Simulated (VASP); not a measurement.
# Vacuum and the quasiparticle gap of a sheet of ZrSeS, part 4 of 5 (continued)

How does the G0W0 gap of a single sheet of ZrSeS depend on the vacuum between its repeats?

VASP 6.6.1, plane waves and PAW; the level of theory is named at each step.

So far, quasiparticle gap on the mesh (eV): step 5 (G0W0, box 11 Å, bands in the sums 328) 2.58. Also gap on the k-mesh (eV): step 4 (empty bands, box 11 Å) 1.20; step 6 (ground state with more vacuum, box 12.5 Å, height 12.5) 1.20.

## 9. Ground state with more vacuum, box 14 Å, height 14

This step: PBE; plane waves and PAW (Zr_sv_GW, S_GW, Se_GW) (VASP 6.6.1).

The cell is made 14 Å high around the same sheet, and the chain is run again; the band count grows with the volume, so that the sums reach the same energy.

INCAR reads:

```
SYSTEM = ZrSeS
PREC = Accurate
ENCUT = 370
EDIFF = 1E-08
NELM = 100
ISMEAR = 0
SIGMA = 0.01
LREAL = .FALSE.
ALGO = Normal
GGA = PE
NBANDS = 18
LASPH = .TRUE.
LORBIT = 11
LWAVE = .TRUE.
LCHARG = .FALSE.
KPAR = 8
```

POSCAR reads:

```
ZrSeS
1.0
    4.1993936900      0.0000000000      0.0000000000
   -2.0996968450      3.6367816160      0.0000000000
    0.0000000000      0.0000000000     14.0000000000
Zr S Se
1 1 1
Direct
    0.0000000000      0.0000000000      0.5068790341
    0.3333333333      0.6666666667      0.5876055316
    0.6666666667      0.3333333333      0.4055154343
```

KPOINTS is that of step 8.

Run with:

```bash
$ mpirun -np 8 vasp_std
```

Output:

```text
[... set-up lines as in an earlier step ...]
 entering main loop
       N       E                     dE             d eps       ncg     rms          rms(c)
DAV:   1     0.168974429501E+03    0.16897E+03   -0.88142E+03   512   0.780E+02
DAV:   2    -0.952735407839E+01   -0.17850E+03   -0.17617E+03   704   0.254E+02
DAV:   3    -0.258227430453E+02   -0.16295E+02   -0.16262E+02   608   0.789E+01
DAV:   4    -0.261718882698E+02   -0.34915E+00   -0.34890E+00   808   0.149E+01
[...]
DAV:  21    -0.215337264688E+02   -0.97229E-07   -0.53107E-09   504   0.374E-04    0.365E-05
DAV:  22    -0.215337264797E+02   -0.10887E-07   -0.12514E-09   438   0.176E-04    0.288E-05
DAV:  23    -0.215337264870E+02   -0.73089E-08   -0.10354E-09   412   0.137E-04
   1 F= -.21533726E+02 E0= -.21533726E+02  d E =-.405358E-36
 writing wavefunctions
```

Elapsed: 29 s, on 8 MPI ranks; peak memory 2.3 GiB.

OUTCAR, selected parts (step 9):

```text
  Total       -5.8899224     -5.8899224     -0.0381578     -0.0000000      0.0000000      0.0000000
  in kB      -44.1355258    -44.1355258     -0.2859313     -0.0000000      0.0000000      0.0000000
  external PRESSURE =     -29.5189943 kB  Pullay stress =       0.0000000 kB

 POSITION                                       TOTAL-FORCE (eV/Angst)
 -----------------------------------------------------------------------------------
      0.00000      0.00000      7.09631        -0.000000     -0.000000     -0.003030
     -0.00000      2.42452      8.22648        -0.000000     -0.000000      0.005926
      2.09970      1.21226      5.67722         0.000000      0.000000     -0.002896
 -----------------------------------------------------------------------------------
    total drift:                               -0.000000     -0.000000      0.000355

  FREE ENERGIE OF THE ION-ELECTRON SYSTEM (eV)
  ---------------------------------------------------
  free  energy   TOTEN  =       -21.5337264870 eV

  energy  without entropy=      -21.5337264870  energy(sigma->0) =      -21.53372649

[... 1 part as in an earlier step ...]

[... 2 further parts left out ...]
[key lines of the parts left out:]
E-fermi :  -2.4777
```

## 10. Empty bands, box 14 Å, height 14

The empty bands are made again, for the run that follows.

INCAR reads:

```
SYSTEM = ZrSeS
PREC = Accurate
ENCUT = 370
ISMEAR = 0
SIGMA = 0.01
LREAL = .FALSE.
GGA = PE
NBANDS = 416
LASPH = .TRUE.
ALGO = Exact
NELM = 1
LWAVE = .TRUE.
LCHARG = .FALSE.
LOPTICS = .TRUE.
NEDOS = 1000
CSHIFT = 0.1
```

POSCAR is that of step 9.

KPOINTS is that of step 9.

Run with:

```bash
$ mpirun -np 8 vasp_std
```

Output:

```text
[banner, memory and clock lines left out]
running    8 mpi-ranks, on    1 nodes
[...]
[... a notice as in an earlier step ...]

 LDA part: xc-table for (Slater+PW92), standard interpolation
 found WAVECAR, reading the header
  number of bands has changed, file:    18 present:   416
  trying to continue reading WAVECAR, but it might fail
 POSCAR, INCAR and KPOINTS ok, starting setup
[...]
reading WAVECAR
 random initialization beyond band           18
 the WAVECAR file was read successfully
 initial charge from wavefunction
 entering main loop
       N       E                     dE             d eps       ncg     rms          rms(c)
DIA:   1    -0.215337264896E+02   -0.21534E+02    0.00000E+00     0   0.000E+00
   1 F= -.21533726E+02 E0= -.21533726E+02  d E =-.158430E-62
 writing wavefunctions
 optical routines
 imaginary and real dielectric function
 recalculating local potential from charge density
 direction            1
 direction            2
 direction            3
```

It took 5.2 min on 8 MPI ranks; peak memory 4.7 GiB.

From OUTCAR (step 10):

```text
  Total       -5.8899119     -5.8899119     -0.0383982      0.0000000      0.0000000      0.0000000
  in kB      -44.1354471    -44.1354471     -0.2877330      0.0000000      0.0000000      0.0000000
  external PRESSURE =     -29.5195424 kB  Pullay stress =       0.0000000 kB

 POSITION                                       TOTAL-FORCE (eV/Angst)
 -----------------------------------------------------------------------------------
      0.00000      0.00000      7.09631         0.000000      0.000000     -0.003022
     -0.00000      2.42452      8.22648         0.000000      0.000000      0.005932
      2.09970      1.21226      5.67722        -0.000000      0.000000     -0.002910
 -----------------------------------------------------------------------------------
    total drift:                               -0.000000     -0.000000      0.000345

  FREE ENERGIE OF THE ION-ELECTRON SYSTEM (eV)
  ---------------------------------------------------
  free  energy   TOTEN  =       -21.5337264896 eV

  energy  without entropy=      -21.5337264896  energy(sigma->0) =      -21.53372649

[... 1 part as in an earlier step ...]

[... 2 further parts left out ...]
[key lines of the parts left out:]
E-fermi :  -2.4479
```

WAVECAR now holds 416 bands for 24 electrons.

## 11. G0W0, box 14 Å, bands in the sums 416, height 14

This step: G0W0 on PBE; plane waves and PAW (Zr_sv_GW, S_GW, Se_GW) (VASP 6.6.1).

INCAR reads:

```
SYSTEM = ZrSeS
PREC = Accurate
ENCUT = 370
ISMEAR = 0
SIGMA = 0.01
LREAL = .FALSE.
GGA = PE
NBANDS = 416
LASPH = .TRUE.
ALGO = EVGW0
NELMGW = 1
ENCUTGW = 90
NOMEGA = 48
PRECFOCK = Fast
NBANDSGW = 24
LWAVE = .FALSE.
LCHARG = .FALSE.
```

POSCAR is that of step 10.

KPOINTS is that of step 10.

Run with:

```bash
$ mpirun -np 8 vasp_std
```

Output:

```text
[banner, memory and clock lines left out]
running    8 mpi-ranks, on    1 nodes
[...]
[... a notice as in an earlier step ...]

 [... a notice as in an earlier step ...]

 LDA part: xc-table for (Slater+PW92), standard interpolation
 found WAVECAR, reading the header
 POSCAR, INCAR and KPOINTS ok, starting setup
[...]
reading WAVECAR
 the WAVECAR file was read successfully
 initial charge from wavefunction
 available memory per node:     89.81 GB, setting MAXMEM to     91969

 The Fermi energy was updated, please check that it is located mid-gap
 values below the HOMO (VB) or above the LUMO (CB) will cause erroneous energies
 E-fermi :  -1.9652

 calculate exact exchange contribution
 the WAVEDER file was read successfully
 [... a notice as in an earlier step ...]

energies w=
    0.000    0.000    0.729    0.000    1.455    0.000    2.176    0.000
    2.889    0.000    3.591    0.000    4.283    0.000    4.962    0.000
    5.629    0.000    6.284    0.000    6.927    0.000    7.559    0.000
[...]
total number of BLAS operations      17829.12 Gflops
NQ=   8    0.3333    0.1111    0.0000,
|.........|.........|.........|.........|.........|.........|.........|.........
 performed      15323000 updates of chi_q(r,r)
 total number of BLAS operations      21187.71 Gflops
NQ=   9    0.4444    0.1111    0.0000,
|.........|.........|.........|.........|.........|.........|.........|.........
 performed      17366000 updates of chi_q(r,r)
 total number of BLAS operations      24043.90 Gflops
NQ=  10    0.2222    0.2222    0.0000,
|.........|.........|.........|.........|.........|.........|.........|.........
 performed      19409000 updates of chi_q(r,r)
 total number of BLAS operations      26886.45 Gflops
NQ=  11    0.3333    0.2222    0.0000,
|.........|.........|.........|.........|.........|.........|.........|.........
 performed      21811000 updates of chi_q(r,r)
 total number of BLAS operations      30181.07 Gflops
NQ=  12    0.3333    0.3333    0.0000,
|.........|.........|.........|.........|.........|.........|.........|.........
 performed      23055000 updates of chi_q(r,r)
 total number of BLAS operations      31912.50 Gflops
 resolving degeneracies of screened two electron integrals

 calculate QP shifts <psi_nk| G(iteration)W_0 |psi_nk>: iteration 1
 entering main loop
```

Wall time 16 min (8 MPI ranks); peak memory 5.7 GiB.

Parts of OUTCAR (step 11):

```text
 QP shifts <psi_nk| G(iteration)W_0 |psi_nk>: iteration 1
 for sc-GW calculations column KS-energies equals QP-energies in previous step
 and V_xc(KS)=  KS-energies - (<T + V_ion + V_H > + <T+V_H+V_ion>^1  + <V_x>^1)
 k-point   1 :       0.0000    0.0000    0.0000
  band No.  KS-energies  QP-energies   sigma(KS)   V_xc(KS)     V^pw_x(r,r')   Z            occupation Imag(sigma)
    ...
      9      -5.3962      -6.1621     -12.6108     -11.5449     -15.0247       0.7186       2.0000       0.6263
     10      -2.8957      -3.6163     -12.2113     -11.2219     -13.7244       0.7283       2.0000       0.3283
     11      -2.7751      -3.3967     -13.4053     -12.5587     -14.6258       0.7343       2.0000       0.2465
     12      -2.7751      -3.3967     -13.4053     -12.5587     -14.6258       0.7343       2.0000       0.2465
     13      -1.3654      -0.5562     -12.2797     -13.4012      -7.9878       0.7216       0.0000      -0.3619
     14      -1.3654      -0.5562     -12.2797     -13.4012      -7.9878       0.7216       0.0000      -0.3619
     15      -0.3389       0.4271     -11.6371     -12.7093      -6.9659       0.7143       0.0000      -0.4828
     16       2.1742       2.5468      -5.8710      -6.3312      -2.9297       0.8095       0.0000      -0.3229
    ...

[... 1 part as in an earlier step ...]

[... 2 further parts left out ...]
[key lines of the parts left out:]
E-fermi :  -1.9652
```

The gap is now 2.665 eV, +82 meV against the lowest cell. Of the change against the lowest cell, +1 meV is already in the starting gap. The sheet keeps a typed, unrelaxed lattice constant, and the Coulomb interaction between its repeats isn't cut. Spin-orbit coupling is left out. VASP warns that the automatic setting of its frequency mesh failed and advises more k points, so the value is in doubt.

## 12. Ground state with more vacuum, box 18 Å, height 18

This step: PBE; plane waves and PAW (Zr_sv_GW, S_GW, Se_GW) (VASP 6.6.1).

The cell is made 18 Å high around the same sheet, and the chain is run again; the band count grows with the volume, so that the sums reach the same energy.

INCAR reads:

```
SYSTEM = ZrSeS
PREC = Accurate
ENCUT = 370
EDIFF = 1E-08
NELM = 100
ISMEAR = 0
SIGMA = 0.01
LREAL = .FALSE.
ALGO = Normal
GGA = PE
NBANDS = 18
LASPH = .TRUE.
LORBIT = 11
LWAVE = .TRUE.
LCHARG = .FALSE.
KPAR = 8
```

POSCAR reads:

```
ZrSeS
1.0
    4.1993936900      0.0000000000      0.0000000000
   -2.0996968450      3.6367816160      0.0000000000
    0.0000000000      0.0000000000     18.0000000000
Zr S Se
1 1 1
Direct
    0.0000000000      0.0000000000      0.5053503598
    0.3333333333      0.6666666667      0.5681376357
    0.6666666667      0.3333333333      0.4265120045
```

KPOINTS is that of step 11.

Run with:

```bash
$ mpirun -np 8 vasp_std
```

Output:

```text
[... set-up lines as in an earlier step ...]
 entering main loop
       N       E                     dE             d eps       ncg     rms          rms(c)
DAV:   1     0.186668575171E+03    0.18667E+03   -0.86087E+03   520   0.764E+02
DAV:   2    -0.567358182402E+01   -0.19234E+03   -0.18690E+03   710   0.242E+02
DAV:   3    -0.257554865677E+02   -0.20082E+02   -0.20054E+02   572   0.839E+01
DAV:   4    -0.261709586865E+02   -0.41547E+00   -0.41499E+00   776   0.165E+01
[...]
DAV:  23    -0.215338210859E+02   -0.15366E-06   -0.41191E-09   470   0.199E-04    0.186E-05
DAV:  24    -0.215338211215E+02   -0.35625E-07   -0.77248E-10   412   0.104E-04    0.782E-06
DAV:  25    -0.215338211296E+02   -0.80631E-08   -0.14831E-10   388   0.589E-05
   1 F= -.21533821E+02 E0= -.21533821E+02  d E =-.343736E-33
 writing wavefunctions
```

Run time: 32 s. Hardware: 8 MPI ranks; peak memory 2.9 GiB; 4.2 min of CPU time.

From OUTCAR (step 12):

```text
  Total       -5.8898559     -5.8898559     -0.0380317      0.0000000     -0.0000000      0.0000000
  in kB      -34.3272436    -34.3272436     -0.2216565      0.0000000     -0.0000000      0.0000000
  external PRESSURE =     -22.9587146 kB  Pullay stress =       0.0000000 kB

 POSITION                                       TOTAL-FORCE (eV/Angst)
 -----------------------------------------------------------------------------------
      0.00000      0.00000      9.09631        -0.000000      0.000000     -0.009309
     -0.00000      2.42452     10.22648        -0.000000      0.000000      0.009302
      2.09970      1.21226      7.67722         0.000000     -0.000000      0.000006
 -----------------------------------------------------------------------------------
    total drift:                               -0.000000      0.000000     -0.002915

  FREE ENERGIE OF THE ION-ELECTRON SYSTEM (eV)
  ---------------------------------------------------
  free  energy   TOTEN  =       -21.5338211296 eV

  energy  without entropy=      -21.5338211296  energy(sigma->0) =      -21.53382113

[... 1 part as in an earlier step ...]

[... 2 further parts left out ...]
[key lines of the parts left out:]
E-fermi :  -3.2849
```

## 13. Empty bands, box 18 Å, height 18

The empty bands are made again, for the run that follows.

INCAR reads:

```
SYSTEM = ZrSeS
PREC = Accurate
ENCUT = 370
ISMEAR = 0
SIGMA = 0.01
LREAL = .FALSE.
GGA = PE
NBANDS = 536
LASPH = .TRUE.
ALGO = Exact
NELM = 1
LWAVE = .TRUE.
LCHARG = .FALSE.
LOPTICS = .TRUE.
NEDOS = 1000
CSHIFT = 0.1
```

POSCAR is that of step 12.

KPOINTS is that of step 12.

Run with:

```bash
$ mpirun -np 8 vasp_std
```

Output:

```text
[banner, memory and clock lines left out]
running    8 mpi-ranks, on    1 nodes
[...]
[... a notice as in an earlier step ...]

 LDA part: xc-table for (Slater+PW92), standard interpolation
 found WAVECAR, reading the header
  number of bands has changed, file:    18 present:   536
  trying to continue reading WAVECAR, but it might fail
 POSCAR, INCAR and KPOINTS ok, starting setup
[...]
reading WAVECAR
 random initialization beyond band           18
 the WAVECAR file was read successfully
 initial charge from wavefunction
 entering main loop
       N       E                     dE             d eps       ncg     rms          rms(c)
DIA:   1    -0.215338211328E+02   -0.21534E+02    0.00000E+00     0   0.000E+00
   1 F= -.21533821E+02 E0= -.21533821E+02  d E =-.430878E-36
 writing wavefunctions
 optical routines
 imaginary and real dielectric function
 recalculating local potential from charge density
 direction            1
 direction            2
 direction            3
```

The job ended after 6.8 min (8 MPI ranks; peak memory 7.1 GiB).

From OUTCAR (step 13):

```text
  Total       -5.8898500     -5.8898500     -0.0379937     -0.0000000      0.0000000      0.0000000
  in kB      -34.3272095    -34.3272095     -0.2214348     -0.0000000      0.0000000      0.0000000
  external PRESSURE =     -22.9586179 kB  Pullay stress =       0.0000000 kB

 POSITION                                       TOTAL-FORCE (eV/Angst)
 -----------------------------------------------------------------------------------
      0.00000      0.00000      9.09631        -0.000000      0.000000     -0.009310
     -0.00000      2.42452     10.22648         0.000000     -0.000000      0.009301
      2.09970      1.21226      7.67722         0.000000      0.000000      0.000009
 -----------------------------------------------------------------------------------
    total drift:                               -0.000000      0.000000     -0.002914

  FREE ENERGIE OF THE ION-ELECTRON SYSTEM (eV)
  ---------------------------------------------------
  free  energy   TOTEN  =       -21.5338211328 eV

  energy  without entropy=      -21.5338211328  energy(sigma->0) =      -21.53382113

[... 1 part as in an earlier step ...]

[... 2 further parts left out ...]
[key lines of the parts left out:]
E-fermi :  -3.2810
```

WAVECAR now holds 536 bands for 24 electrons.

## Correction: the frequency grid was too coarse

Step 8, named below, is in an earlier part.

The log of the run of step 11 holds a warning that should have been acted on:

```text
|     Automatic setting of frequency mesh for GW failed. Frequency mesh       |
|     properly not suitable for determining QP energies. Consider             |
|     increasing number of kpoints.                                           |
```

With NOMEGA = 48 and the range left to VASP, the grid reaches 152 eV, and near 10 eV its points lie 0.61 eV apart. Its first step, 0.73 eV, is too large beside a starting gap of 1.20 eV. The warning suggests more k points, but the grid itself can be refined on the same mesh. Unless CSHIFT is set, fewer frequencies also mean a wider broadening of the response, and a wide broadening shifts the quasiparticle levels.

The cure is more frequencies, with the end of the grid's dense part (OMEGAMAX) set by hand. CSHIFT is fixed as well, or the broadening would change with every grid. After a fresh ground state and empty bands, the GW step runs with these changes:

```diff
-NOMEGA = 48
+NOMEGA = 384
+MAXMEM = 1400
+OMEGAMAX = 30
+CSHIFT = 0.2
```

MAXMEM only caps each rank's memory. The series that tests it:

| run | NOMEGA | OMEGAMAX (eV) | CSHIFT (eV) | spacing near 10 eV (eV) | grid warning | gap (eV) | wall time |
| --- | --- | --- | --- | --- | --- | --- | --- |
| first run | 48 | default | default | 0.61 | yes | 2.665 | 16 min |
| the same again | 48 | default | default | 0.61 | yes | 2.665 | 7.9 min |
| test | 192 | 30 | 0.4 | 0.29 | no | 2.412 | 8.7 min |
| test | 192 | 30 | 0.2 | 0.29 | no | 2.371 | 8.3 min |
| rerun | 384 | 30 | 0.2 | 0.14 | no | 2.376 | 10 min |
| test | 384 | 30 | 0.1 | 0.14 | no | 2.370 | 11 min |

Doubling the grid from 192 to 384 points moves the gap by 5 meV, and the warning is gone. Halving the broadening from 0.4 to 0.2 eV moves it by 41 meV, and halving it again by 6 meV. That leaves about 0.02 eV of doubt from the frequency integration. The first run was on 8 MPI ranks of AMD EPYC 7R43 (Zen 3), shared host. The new runs used another build of VASP 6.6.1, on 16 MPI ranks of AMD EPYC (Zen 4) in a virtual machine, shared host.

Each of these GW runs was repeated in this way:

| run | first gap (eV) | rerun (eV) | change (eV) | NOMEGA | last doubling (eV) | wall time, on various hosts |
| --- | --- | --- | --- | --- | --- | --- |
| G0W0 on PBE, 328 bands, third cell vector 11.000 Å | 2.583 | 2.326 | -0.257 | 48 → 384 | +0.007 | 9.1 min (8 ranks) → 7.4 min (8 ranks) |
| G0W0 on PBE, 376 bands, third cell vector 12.500 Å (step 8) | 2.628 | 2.352 | -0.276 | 48 → 384 | +0.005 | 12 min (8 ranks) → 9.9 min (8 ranks) |
| G0W0 on PBE, 416 bands, third cell vector 14.000 Å (step 11) | 2.665 | 2.376 | -0.289 | 48 → 384 | +0.005 | 16 min (8 ranks) → 10 min (16 ranks) |

The coarse grids put every gap too high, by 0.26 to 0.29 eV. The reruns' values replace them. The error isn't the same in every run: differences between these gaps change by up to 0.03 eV, so comparisons between the runs should be read from the reruns too. Anything else that rests on VASP's first quasiparticle levels still carries the first grid's error. The reruns keep the bands, response cutoff and k mesh of the first, so they say nothing about convergence in those.

(Part 4 of 5 ends here.)

[Lines on the potential files, build, host, timing and source positions are cut from VASP's logs without a mark.]

[Logs are printed without paths, hosts, clocks, repeated set-up lines and the standing remarks that a program may print on its own settings, such as how far it seeks lower states.]

[Hosts, paths, dates, database ids (printed as entryN), source tags and the programs' standing remarks are cut or masked in the printed files.]

[Pressures printed for these runs are not shown converged in the cutoff: they can be off by several GPa and have the wrong sign.]

[In band tables of VASP the shares of atoms and orbitals are scaled to a sum of 1 inside the atoms' spheres.]
